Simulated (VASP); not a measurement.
# CdTe in VASP: a series of runs

Runs on CdTe. Level: PBEsol. Tasks: work function.

All numbers are computed with VASP 6.6.1; they aren't measurements. Logs are shortened: lines on timing, memory, paths and dates and some standing lists are left out, and cuts for length are marked.

### 1 Starting point

The cell holds a slab with vacuum, 14 atoms: a = 6.410 Å, b = 4.533 Å, c = 29.598 Å, α = 90.00°, β = 90.00°, γ = 90.00°.

### 2 Work function, PBEsol

File INCAR:

```
  PREC = Accurate
  ENCUT = 520
  EDIFF = 1E-6
  ISMEAR = 0
  SIGMA = 0.05
  LREAL = False
  LASPH = True
  NELM = 80
  ALGO = Fast
  ISIF = 2
  LWAVE = False
  LCHARG = True
  LDIPOL = True
  IDIPOL = 3
  DIPOL = 0.5 0.5 0.500
  GGA = PS
  LVHAR = True
  LVACPOTAV = True
  KPAR = 8
```

File KPOINTS:

```
regular mesh
0
Gamma
  4 6 1
```

File POSCAR:

```
CdTe
1.0
    6.4100000000      0.0000000000      0.0000000000
    0.0000000000      4.5325544670      0.0000000000
    0.0000000000      0.0000000000     29.5976634020
Cd Te
7 7
Direct
    0.5000000000      0.5000000000      0.2702916069
    0.0000000000      0.0000000000      0.3468610712
    0.5000000000      0.5000000000      0.4234305356
    0.0000000000      0.0000000000      0.5000000000
    0.5000000000      0.5000000000      0.5765694644
    0.0000000000      0.0000000000      0.6531389288
    0.5000000000      0.5000000000      0.7297083931
    0.7500000000      0.0000000000      0.2702916069
    0.2500000000      0.5000000000      0.3468610712
    0.7500000000      0.0000000000      0.4234305356
    0.2500000000      0.5000000000      0.5000000000
    0.7500000000      0.0000000000      0.5765694644
    0.2500000000      0.5000000000      0.6531389288
    0.7500000000      0.0000000000      0.7297083931
```

Potentials or basis: VASP PAW PBE potentials, release 64 (Cd, Te).

Started as:

```
$ cat potpaw_PBE.64/Cd/POTCAR potpaw_PBE.64/Te/POTCAR > POTCAR
$ mpirun -np 8 vasp_std > vasp.out
```

OUTCAR:

```text
PREC = Accurate
   ENCUT = 520
   EDIFF = 1E-6
   ISMEAR = 0
   LREAL = False
   LASPH = True
   NELM = 80
   ISIF = 2
   GGA = PS

 ion  position               nearest neighbor table
   1  0.500  0.500  0.270-   9 2.78   8 2.78   8 2.78
   2  0.000  0.000  0.347-   8 2.78   9 2.78   9 2.78  10 2.78
   3  0.500  0.500  0.423-  10 2.78  10 2.78   9 2.78  11 2.78
   4  0.000  0.000  0.500-  11 2.78  11 2.78  12 2.78  10 2.78
   5  0.500  0.500  0.577-  12 2.78  12 2.78  13 2.78  11 2.78
   6  0.000  0.000  0.653-  14 2.78  13 2.78  13 2.78  12 2.78
   7  0.500  0.500  0.730-  13 2.78  14 2.78  14 2.78
   8  0.750  0.000  0.270-   2 2.78   1 2.78   1 2.78
   9  0.250  0.500  0.347-   1 2.78   2 2.78   2 2.78   3 2.78
  10  0.750  0.000  0.423-   3 2.78   3 2.78   2 2.78   4 2.78
  11  0.250  0.500  0.500-   4 2.78   4 2.78   5 2.78   3 2.78
  12  0.750  0.000  0.577-   5 2.78   5 2.78   6 2.78   4 2.78
  13  0.250  0.500  0.653-   7 2.78   6 2.78   6 2.78   5 2.78
  14  0.750  0.000  0.730-   6 2.78   7 2.78   7 2.78

  LATTYP: Found a simple orthorhombic cell.
 ALAT       =     4.5325544670
 B/A-ratio  =     1.4142135625
 C/A-ratio  =     6.5300182529

  Lattice vectors:

 A1 = (   0.0000000000,  -4.5325544670,   0.0000000000)
 A2 = (   6.4100000000,   0.0000000000,   0.0000000000)
 A3 = (   0.0000000000,   0.0000000000,  29.5976634020)

Analysis of symmetry for initial positions (statically):
=====================================================================
 Subroutine PRICEL returns:
 Original cell was already a primitive cell.

 Routine SETGRP: Setting up the symmetry group for a
 simple orthorhombic supercell.

 Subroutine GETGRP returns: Found  4 space group operations
 (whereof  4 operations were pure point group operations)
 out of a pool of  8 trial point group operations.

The static configuration has the point symmetry C_2v.

Analysis of symmetry for dynamics (positions and initial velocities):
=====================================================================
 Subroutine PRICEL returns:
 Original cell was already a primitive cell.

 Routine SETGRP: Setting up the symmetry group for a
 simple orthorhombic supercell.

 Subroutine GETGRP returns: Found  4 space group operations
 (whereof  4 operations were pure point group operations)
 out of a pool of  8 trial point group operations.

The dynamic configuration has the point symmetry C_2v.

 Subroutine INISYM returns: Found  4 space group operations
 (whereof  4 operations are pure point group operations),
 and found     1 'primitive' translations

----------------------------------------------------------------------------------------

                                     Primitive cell

  volume of cell :     859.9209

  direct lattice vectors                    reciprocal lattice vectors
     6.410000000  0.000000000  0.000000000     0.156006240  0.000000000  0.000000000
     0.000000000  4.532554467  0.000000000     0.000000000  0.220626141  0.000000000
     0.000000000  0.000000000 29.597663402     0.000000000  0.000000000  0.033786451

  length of vectors
     6.410000000  4.532554467 29.597663402     0.156006240  0.220626141  0.033786451

  position of ions in fractional coordinates (direct lattice)
     0.500000000  0.500000000  0.270291607
     0.000000000  0.000000000  0.346861071
     0.500000000  0.500000000  0.423430536
     0.000000000  0.000000000  0.500000000
     0.500000000  0.500000000  0.576569464
     0.000000000  0.000000000  0.653138929
     0.500000000  0.500000000  0.729708393
     0.750000000  0.000000000  0.270291607
     0.250000000  0.500000000  0.346861071
     0.750000000  0.000000000  0.423430536
     0.250000000  0.500000000  0.500000000
     0.750000000  0.000000000  0.576569464
     0.250000000  0.500000000  0.653138929
     0.750000000  0.000000000  0.729708393

  ion indices of the primitive-cell ions
   primitive index   ion index
                 1           1
                 2           2
                 3           3
                 4           4
                 5           5
                 6           6
                 7           7
                 8           8
                 9           9
                10          10
                11          11
                12          12
                13          13
                14          14

----------------------------------------------------------------------------------------

 KPOINTS: regular mesh

Automatic generation of k-mesh.
 Grid dimensions read from file:
 generate k-points for:    4    6    1

 Generating k-lattice:

  Cartesian coordinates                     Fractional coordinates (reciprocal lattice)
     0.039001560  0.000000000  0.000000000     0.250000000  0.000000000  0.000000000
     0.000000000  0.036771023  0.000000000     0.000000000  0.166666667  0.000000000
     0.000000000  0.000000000  0.033786451     0.000000000  0.000000000  1.000000000

  Length of vectors
     0.039001560  0.036771023  0.033786451

  Shift w.r.t. Gamma in fractional coordinates (k-lattice)
     0.000000000  0.000000000  0.000000000

 Subroutine IBZKPT returns following result:
 ===========================================

 Found     12 irreducible k-points:

 Following reciprocal coordinates:
            Coordinates               Weight
  0.000000  0.000000  0.000000      1.000000
  0.250000  0.000000  0.000000      2.000000
  0.500000  0.000000  0.000000      1.000000
  0.000000  0.166667  0.000000      2.000000
  0.250000  0.166667  0.000000      4.000000
  0.500000  0.166667  0.000000      2.000000
  0.000000  0.333333  0.000000      2.000000
  0.250000  0.333333  0.000000      4.000000
  0.500000  0.333333  0.000000      2.000000
  0.000000  0.500000  0.000000      1.000000
  0.250000  0.500000  0.000000      2.000000
  0.500000  0.500000  0.000000      1.000000
   k-points           NKPTS =     12   k-points in BZ     NKDIM =     12   number of bands    NBANDS=     75
   number of dos      NEDOS =    301   number of ions     NIONS =     14
   total plane-waves  NPLWV = 387072
   dimension x,y,z NGX =    48 NGY =   36 NGZ =  224
   dimension x,y,z NGXF=    96 NGYF=   72 NGZF=  448
   ions per type =               7   7
   NGX,Y,Z   is equivalent  to a cutoff of  12.45, 13.20, 12.58 a.u.
   NGXF,Y,Z  is equivalent  to a cutoff of  24.90, 26.41, 25.16 a.u.
 SYSTEM =  unknown system
   PREC   = accura    normal or accurate (medium, high low for compatibility)
   ISTART =      0    job   : 0-new  1-cont  2-samecut
   ICHARG =      2    charge: 1-file 2-atom 10-const
   ISPIN  =      1    spin polarized calculation?
   LNONCOLLINEAR =      F non collinear calculations
   LSORBIT =      F    spin-orbit coupling
   LASPH  =      T    aspherical Exc in radial PAW
   ENCUT  =  520.0 eV  38.22 Ry    6.18 a.u.  11.92  8.43 55.03*2*pi/ulx,y,z
   NELM   =     80;   NELMIN=  2; NELMDL= -5     # of ELM steps
   EDIFF  = 0.1E-05   stopping-criterion for ELM
   LREAL  =      F    real-space projection
   EDIFFG = 0.1E-04   stopping-criterion for IOM
   NSW    =      0    number of steps for IOM
   IBRION =     -1    ionic relax: 0-MD 1-quasi-New 2-CG
   NFREE  =      0    steps in history (QN), initial steepest desc. (CG)
   ISIF   =      2    stress and relaxation
   ISYM   =      2    0-nonsym 1-usesym 2-fastsym
   POTIM  = 0.5000    time-step for ionic-motion
   TEBEG  =    0.0;   TEEND  =   0.0 temperature during run
   PSTRESS=    0.0 pullay stress
   NELECT =     126.0000    total number of electrons
   NUPDOWN=      -1.0000    fix difference up-down
   EMIN   =  10.00;   EMAX   =-10.00  energy-range for DOS
   EFERMI =   0.00;   METHOD = LEGACY
   ISMEAR =     0;   SIGMA  =   0.05  broadening in eV -4-tet -1-fermi 0-gaus
   EFERMI_NEDOS =   21; number of points for ismear=-14 and -15
   IALGO  =     68    algorithm
   IMIX   =      4    mixing-type and parameters
     AMIX     =   0.40;   BMIX     =  1.00
     AMIX_MAG =   1.60;   BMIX_MAG =  1.00
  volume/ion in A,a.u.               =      61.42       414.50
  Fermi-wavevector in a.u.,A,eV,Ry     =   0.863069  1.630964 10.134818  0.744888
  Thomas-Fermi vector in A             =   1.980964
   LORBIT       =      0    0 simple, 1 ext, 2 COOP (PROOUT), +10 PAW based schemes
   GGA     = PS    functional components
   LHFCALC =     F    Hartree Fock is set to
   AEXX    =    0.0000 exact exchange contribution
   IVDW    =     0    specifies the selected vdW correction
   LEPSILON=     F    determine dielectric tensor
   LRPA    =     F    only Hartree local field effects (RPA)
 non-spin polarized calculation
 RMM-DIIS sequential band-by-band and
 Gauss-broadening in eV      SIGMA  =   0.05
  energy-cutoff  :      520.00
  volume of cell :      859.92
 maximum number of plane-waves:     23232
 NGX is ok and might be reduce to    48
   NGX = 23   NGY = 17   NGZ =111

 number of electron     126.0000020 magnetization

 dipolmoment           0.000000      0.000000     -0.000000 electrons x Angstroem

 Free energy of the ion-electron system (eV)
  ---------------------------------------------------
  ext. energy  EPLUGINS =         0.00000000
  ---------------------------------------------------
  free energy    TOTEN  =       -36.45993434 eV

  energy without entropy =      -36.45993434  energy(sigma->0) =      -36.45993434

 E-fermi :  -0.6850     XC(G=0):  -5.2145

 val. band max:       -0.9268056702   @ k =   0.0000   0.0000   0.0000
 cond. band min:      -0.1677918728   @ k =   0.0000   0.0000   0.0000
 fundamental gap:      0.7590137974
 Fermi energy:        -0.6849973127

 k-point     1 :       0.0000    0.0000    0.0000
  band No.  band energies     occupation
      1     -12.2747      2.00000
      2     -12.1362      2.00000
      3     -11.9810      2.00000
      4     -11.8062      2.00000
      5     -11.7611      2.00000
      6     -11.3583      2.00000
[... 67 lines left out ...]
     74       3.2786      0.00000
     75       3.6591      0.00000

 k-point     2 :       0.2500    0.0000    0.0000
  band No.  band energies     occupation
      1     -12.1991      2.00000
      2     -12.0868      2.00000
      3     -11.9687      2.00000
      4     -11.8365      2.00000
      5     -11.8270      2.00000
      6     -11.3680      2.00000
[... 67 lines left out ...]
     74       3.4338      0.00000
     75       3.4438      0.00000

 k-point     3 :       0.5000    0.0000    0.0000
  band No.  band energies     occupation
      1     -12.0565      2.00000
      2     -12.0119      2.00000
      3     -11.9655      2.00000
      4     -11.9509      2.00000
      5     -11.8922      2.00000
      6     -11.3780      2.00000
[... 691 lines left out ...]
     74       3.1993      0.00000
     75       3.4307      0.00000

 k-point    12 :       0.5000    0.5000    0.0000
  band No.  band energies     occupation
      1     -11.9111      2.00000
      2     -11.8720      2.00000
      3     -11.8231      2.00000
      4     -11.8162      2.00000
      5     -11.7574      2.00000
      6     -11.2531      2.00000
[... 67 lines left out ...]
     74       3.7394      0.00000
     75       3.7806      0.00000

------------------------ aborting loop because EDIFF is reached ----------------------------------------

  FORCE on cell =-STRESS in cart. coord.  units (eV):
  Direction    XX          YY          ZZ          XY          YZ          ZX
  --------------------------------------------------------------------------------------
  -------------------------------------------------------------------------------------
  Total        2.8688135      3.1181471      4.4063024      0.0000000      0.0000000      0.0000000
  in kB        5.3450826      5.8096330      8.2096831      0.0000000      0.0000000      0.0000000
  external PRESSURE =       6.4547996 kB  Pullay stress =       0.0000000 kB

 VOLUME and BASIS-vectors are now :
 -----------------------------------------------------------------------------
  energy-cutoff  :      520.00
  volume of cell :      859.92
      direct lattice vectors                 reciprocal lattice vectors
     6.410000000  0.000000000  0.000000000     0.156006240  0.000000000  0.000000000
     0.000000000  4.532554467  0.000000000     0.000000000  0.220626141  0.000000000
     0.000000000  0.000000000 29.597663402     0.000000000  0.000000000  0.033786451

 POSITION                                       TOTAL-FORCE (eV/Angst)
 -----------------------------------------------------------------------------------
      3.20500      2.26628      8.00000         0.658383     -0.000000      0.627623
      0.00000      0.00000     10.26628        -0.172317      0.000000      0.021868
      3.20500      2.26628     12.53255         0.126217     -0.000000      0.044830
      0.00000      0.00000     14.79883        -0.068537     -0.000000      0.000000
      3.20500      2.26628     17.06511         0.126217     -0.000000     -0.044830
      0.00000      0.00000     19.33139        -0.172317      0.000000     -0.021868
      3.20500      2.26628     21.59766         0.658383     -0.000000     -0.627623
      4.80750      0.00000      8.00000        -0.230319     -0.000000     -0.851920
      1.60250      2.26628     10.26628        -0.311511     -0.000000     -0.231400
      4.80750      0.00000     12.53255        -0.021329      0.000000      0.069460
      1.60250      2.26628     14.79883        -0.029712     -0.000000      0.000000
      4.80750      0.00000     17.06511        -0.021329      0.000000     -0.069460
      1.60250      2.26628     19.33139        -0.311511      0.000000      0.231400
      4.80750      0.00000     21.59766        -0.230319      0.000000      0.851920
 -----------------------------------------------------------------------------------
    total drift:                                0.000238     -0.000000      0.000000

  FREE ENERGIE OF THE ION-ELECTRON SYSTEM (eV)
  ---------------------------------------------------
  free  energy   TOTEN  =       -36.4599343428 eV

  energy  without entropy=      -36.4599343428  energy(sigma->0) =      -36.45993434

 vacuum level on the upper side and lower side of the slab         3.948         3.948
```

Wall time 5.9 min (8 MPI ranks of Intel Xeon Platinum 8488C (Sapphire Rapids), shared host); peak memory 1.1 GiB.

Results:

```
Free energy                            : -36.4599 eV
Largest force                          : 0.910 eV/Å
Band gap on the k mesh                 : 0.76 eV, direct
Ionisation potential of the upper face : 4.87 eV
```

Forces in eV/Å, atoms in the order of the input:
```
Cd   0.658  0.000  0.628
Cd  -0.172  0.000  0.022
Cd   0.126  0.000  0.045
Cd  -0.069  0.000  0.000
Cd   0.126  0.000 -0.045
Cd  -0.172  0.000 -0.022
Cd   0.658  0.000 -0.628
Te  -0.230  0.000 -0.852
Te  -0.312  0.000 -0.231
Te  -0.021  0.000  0.069
Te  -0.030  0.000  0.000
Te  -0.021  0.000 -0.069
Te  -0.312  0.000  0.231
Te  -0.230  0.000  0.852
```

Levels at points of the mesh, in eV from the valence-band top:
| k point | band 59 | band 60 | band 61 | band 62 | band 63 | band 64 | band 65 | band 66 | band 67 | band 68 |
| --- | --- | --- | --- | --- | --- | --- | --- | --- | --- | --- |
| (0.00, 0.00, 0.00) | -0.33 | -0.16 | -0.14 | -0.09 | 0.00 | 0.76 | 1.40 | 2.25 | 2.59 | 2.83 |
| (0.50, 0.00, 0.00) | -0.90 | -0.59 | -0.58 | -0.46 | -0.42 | 1.48 | 1.50 | 2.16 | 2.18 | 2.68 |
| (0.00, 0.50, 0.00) | -1.62 | -1.30 | -1.25 | -0.57 | -0.42 | 1.73 | 1.84 | 2.62 | 2.78 | 2.82 |
| (0.50, 0.50, 0.00) | -1.14 | -1.00 | -0.97 | -0.62 | -0.37 | 1.25 | 1.61 | 2.39 | 2.88 | 3.26 |

Caveat: the PAW data sets were made with another functional, which shifts forces and pressure a little; spin-orbit coupling is left out, which moves the levels of the heavy elements.

(Part 1 of 3 ends here.)
